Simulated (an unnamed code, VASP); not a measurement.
# AlAs: VASP beside the unnamed code, part 2 of 2

Wanted: the spread between two codes on one cell, functional and k mesh.

VASP 6.6.1 and the unnamed code.

So far: Starting point; VASP: G0W0 gap, PBE.

### Step 3. The unnamed code: G0W0 gap, PBE

Level of this step: the unnamed code beside VASP: G0W0 on Kohn-Sham DFT, plane waves, PBE, G0W0 (unnamed code).

The unnamed code runs on its default PAW (the set named soft_2) files.

The same cell, functional and mesh now go to the unnamed code, which takes its cutoff from its data sets.

input.yaml reads:

```yaml
crystal:
  lattice:
    - [0.0, 2.8304, 2.8304]
    - [2.8304, 0.0, 2.8304]
    - [2.8304, 2.8304, 0.0]
  atoms:
    - { symbol: Al, position: [0.0, 0.0, 0.0] }
    - { symbol: As, position: [0.25, 0.25, 0.25] }
hamiltonian:
  xc: pbe
  pseudopotentials: { kind: paw }
kpoints:
  mp_grid: { grid: [4, 4, 4] }
scf:
  occupations: { method: fixed }
gw:
  n_empty_bands: 100
  ecut_chi: 100.0
  qp_bands: [v2, c2]
  qp_kpoints: band_edges
  screening: { model: contour_deformation }
```

Command:

```sh
$ dft run input.yaml --threads 4 --pin off --max-ram 9216MiB --backend cpu --events-out ev --progress --plain --runs-dir out
```

Numbers of over 12 decimals in the logs are rounded to 6 here.

Output:

```text
Engine: dft, x86_64-unknown-linux-gnu
Pseudopotentials: kind: paw
Pseudopotential: Al, paw, valence charge 3, recommended cutoff 420 eV (normal), Al.paw
Pseudopotential: As, paw, valence charge 15, recommended cutoff 420 eV (normal), As.paw
Functional definition: PBE
  parameter kappa = 0.804
  parameter beta = 0.066725
  exchange = pbe_x(kappa = kappa, mu = beta*pi^2/3)
  correlation = pbe_c(beta = beta)
Crystal: 2 atoms, lattice volume = 45.350 Å³
Basis set: ecut = 420 eV, 893 PW (Γ)
Bands: 13, of which v1, the nominal top of the filled ones, is band 9 counted from 1 (8 counted from 0)
Symmetry: 24 space group operations
Space group: F-43m (ITA 216), of the structure as read, at distance tolerance 3.6e-5 Å
k-points: 8 of 64 (time reversal used)
Non-local potential: Al, projectors of the file, l = 0: 2, l = 1: 2, l = 2: 1
Non-local potential: As, projectors of the file, l = 0: 2, l = 1: 2, l = 2: 3, l = 3: 1
PAW form: soft (Blöchl's): semilocal exchange-correlation on the pseudo side does not see the compensation charge
PAW one-centre angular grid: Al, 110 points (default); XC on 64 Gauss nodes
PAW one-centre angular grid: As, 590 points (default); XC on 64 Gauss nodes
Initial density: superposition of atomic densities (neutral atoms: chi_scale 0, normalization atom), corrected by the library's trained network
Initial wavefunctions: pseudopotential atomic-orbital guess
Functional: x = pbe(κ = 0.804, μ = 0.219515), c = pbe(β = 0.066725)
SCF iter   1: F=—  HF=-5394.486821 eV  |F-HF|=—  |Δ(HF+E_count)|=         —  Δρ=5.43e-4  dr2=5.39e-5  ethr=1.77e-3  ⟨swp⟩=4.6  Hψ=532  notcnv=0  defer=13
preconditioner: auto → none  [insulator: Δε(μ)=1.420 eV  Ē_g=9.833 eV  n_scr=14 (ndim 8)  ℏωp=15.6 eV  f_vac=0.006  ε∞_Penn≈3.5]
SCF iter   2: F=—  HF=-5394.486638 eV  |F-HF|=—  |Δ(HF+E_count)|=   1.83e-4  Δρ=3.65e-4  dr2=3.06e-5  ethr=3.00e-7  ⟨swp⟩=2.0  Hψ=260  notcnv=0  defer=12
SCF iter   3: F=—  HF=-5394.486658 eV  |F-HF|=—  |Δ(HF+E_count)|=   2.04e-5  Δρ=1.62e-4  dr2=6.00e-6  ethr=1.70e-7  ⟨swp⟩=2.0  Hψ=176  notcnv=0  defer=12
SCF iter   4: F=—  HF=-5394.486671 eV  |F-HF|=—  |Δ(HF+E_count)|=   1.25e-5  Δρ=3.98e-5  dr2=4.11e-7  ethr=3.33e-8  ⟨swp⟩=2.9  Hψ=175  notcnv=0  defer=16
SCF iter   5: F=—  HF=-5394.486670 eV  |F-HF|=—  |Δ(HF+E_count)|=   4.30e-7  Δρ=2.45e-5  dr2=1.86e-7  ethr=2.29e-9  ⟨swp⟩=2.0  Hψ=176  notcnv=0  defer=16
SCF iter   6: F=-5394.486670 eV  HF=-5394.486670 eV  |F-HF|=5.38e-8  |Δ(HF+E_count)|=   2.46e-7  Δρ=9.49e-6  dr2=2.31e-8  ethr=5.56e-10  ⟨swp⟩=6.2  Hψ=508  notcnv=0
SCF 1 converged in 6 iterations: F = -5394.486670 eV  dr2 = 2.31e-8
  greatest PAW one-centre occupation: 0.999 electrons in one spin orbital (limit 2), on the As atom at site 1 (counted from 0), in its partial waves of l = 2
NSCF: frozen V_eff on 8 k-points
G₀W₀ screening: q 1/8
G₀W₀ screening: q 2/8 (q-point 5)
G₀W₀ screening: q 3/8 (q-point 6)
G₀W₀ screening: q 4/8 (q-point 2)
G₀W₀ screening: q 5/8 (q-point 4)
G₀W₀ screening: q 6/8 (q-point 8)
G₀W₀ screening: q 7/8 (q-point 3)
G₀W₀ screening: q 8/8 (q-point 7)
G₀W₀ self-energy: k 1/6
G₀W₀ self-energy: k 2/6
G₀W₀ self-energy: k 3/6
G₀W₀ self-energy: k 4/6
G₀W₀ self-energy: k 5/6
G₀W₀ self-energy: k 6/6
NSCF: frozen V_eff on 1 k-points
SCF converged after 6 iterations
Free energy (F): -5394.486670 eV
Harris-Foulkes:  -5394.486670 eV  (|F-HF|=5.38e-8)
Internal energy: -5394.486670 eV  (E = F + TS)
E sigma→0 (E₀):  -5394.486670 eV
Fermi energy:    6.406435 eV
--- Per-component energies (eV) ---
  E_band       = -265.064316
  E_kinetic    = 127.241765
  E_local      = -2114.958113  (includes V_loc(G=0)·N_el)
  E_nonlocal   = -659.971537
  E_hartree    = 1131.891708
  E_xc         = -119.172700
  E_vxc        = -108.549134  (∫ρ·V_xc dr)
  E_paw        = -2303.181740  (= ΣΔE_a)
  E_vpaw       = 227.397435  (= ΣTr[D̂ρ^β])
  E_aug_tail   = 0.000006  (compensation charges beyond the density's cutoff)
  E_ewald      = -1456.336059
  E_smearing   = -0.000000  (= −TS)
  E_closure    = 0.000000  (closes the sum)
  Σ components = -5394.486670   (vs F -5394.486670, Δ=0.00e0)
--- Band table (eV; the first three rows and the last of 8) ---
  k-point 0: bands = [... 5 lower, -5.4574, 6.4064, 6.4064, 6.4064, 8.4540, 10.6823, 10.6823, 10.6823]
  k-point 1: bands = [... 5 lower, -4.8791, 3.0177, 5.9270, 5.9270, 9.0129, 11.3053, 11.3053, 12.8565]
  k-point 2: bands = [... 5 lower, -4.0342, 0.8304, 5.5809, 5.5809, 8.5382, 11.0719, 11.0719, 14.1492]
  k-point 7: bands = [... 5 lower, -3.4503, 1.3109, 3.2269, 3.5791, 10.7218, 12.0425, 12.0974, 12.4555]
--- G₀W₀: contour deformation, 7 samples at zero and on the imaginary axis and 2 off it, 64 q-points, 100 empty bands' worth ---
  eigenvalues of the whole cell's RPA ε∞ on this k-mesh (on a slab, of 1 + 4πα/V) = 14.3413, 14.3413, 14.3413; static W/v taken at q = 0 is 0.069728
  bands read: the sum over 109 bands ends inside a degenerate multiplet in 1 slot, whose members it reads at an even weight; the widest, k=1: bands 109 to 110 (counted from 1) at 1/2 each
  gw.qp_kpoints: band_edges: 6 of 8 stored k-points solved, in 1 pass; an edge of the gap read off the rows below is read off those points alone
    valence top: of the k-points left out ik 5 came nearest to being solved in a further pass, in band 9 (counted from 1, as in the quasiparticle table): it holds the edge there only if its correction is more favourable than any solved in that band by at least 0.899 eV; those differ by 0.110 eV
    conduction bottom: of the k-points left out ik 5 came nearest to being solved in a further pass, in band 10 (counted from 1, as in the quasiparticle table): it holds the edge there only if its correction is more favourable than any solved in that band by at least 1.966 eV; those differ by 0.434 eV
    ik  band        ε_KS         Σx   Σc(E_QP)       V_xc       Z   E_QP_lin       E_QP  E_QP is
     0     8      6.4064   -15.9850     1.4838   -13.9431  0.7700     5.8445     5.8483  root
     0     9      6.4064   -15.9850     1.4838   -13.9431  0.7700     5.8445     5.8483  root
     0    10      8.4540    -9.3146    -4.0613   -13.8102  0.7804     8.8906     8.8883  root
     0    11     10.6823    -6.5889    -4.3739   -11.1960  0.7637    10.9164    10.9155  root
     1     8      5.9270   -15.8120     1.5956   -13.6380  0.7662     5.3443     5.3486  root
     1     9      5.9270   -15.8120     1.5956   -13.6380  0.7662     5.3443     5.3486  root
     1    10      9.0129    -7.8274    -4.0566   -12.1755  0.7778     9.3055     9.3044  root
     1    11     11.3053    -6.3411    -4.5462   -11.1058  0.7554    11.5247    11.5239  root
     2     8      5.5809   -15.8595     1.7408   -13.5175  0.7628     4.9746     4.9796  root
     2     9      5.5809   -15.8595     1.7408   -13.5175  0.7628     4.9746     4.9796  root
     2    10      8.5382    -7.7972    -3.9221   -11.9796  0.7810     8.7992     8.7984  root
     2    11     11.0719    -5.7344    -4.4462   -10.3542  0.7631    11.2462    11.2455  root
     3     8      5.0621   -15.4288     1.8437   -12.9609  0.7584     4.4318     4.4379  root
     3     9      5.0621   -15.4288     1.8437   -12.9609  0.7584     4.4318     4.4379  root
     3    10      8.9776    -6.0990    -3.9594   -10.1636  0.7799     9.0830     9.0828  root
     3    11     10.1696    -6.6835    -4.2115   -11.0837  0.7735    10.3589    10.3583  root
     4     8      3.6750   -14.8989     2.2114   -12.0401  0.7396     3.0186     3.0275  root
     4     9      4.7898   -15.5091     1.9685   -12.9003  0.7550     4.1428     4.1496  root
     4    10      8.9542    -5.9650    -3.9504   -10.0052  0.7822     9.0441     9.0439  root
     4    11     11.5678    -6.8053    -4.4925   -11.4775  0.7568    11.7479    11.7475  root
     6     8      4.2310   -15.4802     2.2003   -12.6118  0.7472     3.5541     3.5629  root
     6     9      4.2310   -15.4802     2.2003   -12.6118  0.7472     3.5541     3.5629  root
     6    10      7.8273    -5.3693    -3.7310    -9.1007  0.7883     7.8277     7.8277  root
     6    11      8.6901    -6.3931    -3.8012   -10.2960  0.7851     8.7920     8.7919  root
```

Run time: 1.9 s. Hardware: 4 threads of AMD EPYC 9B45 (Zen 5), shared host; peak memory 0.47 GiB.

The column dr2 measures how far the density is from self-consistency, as an energy; F and HF (Harris–Foulkes) agree once it is small.

### Step 4. Comparison

Known differences besides the PAW data sets themselves: the two programs' PAW sets differ in cores and partial waves, which matters most in GW; the data sets hold 18 valence electrons in the unnamed code (default PAW (the set named soft_2) files) and 8 in VASP; the cutoff is 420 eV in the unnamed code and 300 eV in VASP; VASP leaves aspherical gradient terms in its spheres out (LASPH is not set), the unnamed code keeps them; the unnamed code integrates over frequency by contour deformation, VASP on a grid of NOMEGA points. Total energies have different zeros and are not compared.

Compared:

```csv
quantity,unnamed code,VASP,difference
G0W0 gap on the mesh (eV),1.98,1.92,+0.06
PBE gap under it (eV),1.42,1.41,+0.01
```

### Step 5. Summary of results

* difference in G0W0 gap on the mesh (G0W0 gap, PBE): 0.065 eV

**Reading.** The difference in G0W0 gap on the mesh is 0.065 eV (G0W0 gap, PBE), within the 0.15 eV picked in this series as the mark of a large difference. Differences of this kind measure data sets and numerical settings, not the functional's error against experiment.

[Lines on the potential files, build, host, timing and source positions are cut from VASP's logs without a mark.]

[Logs are printed without paths, hosts, clocks, repeated set-up lines and the standing remarks that a program may print on its own settings, such as how far it seeks lower states.]

[Hosts, paths, dates, database ids (printed as entryN), source tags and the programs' standing remarks are cut or masked in the printed files.]
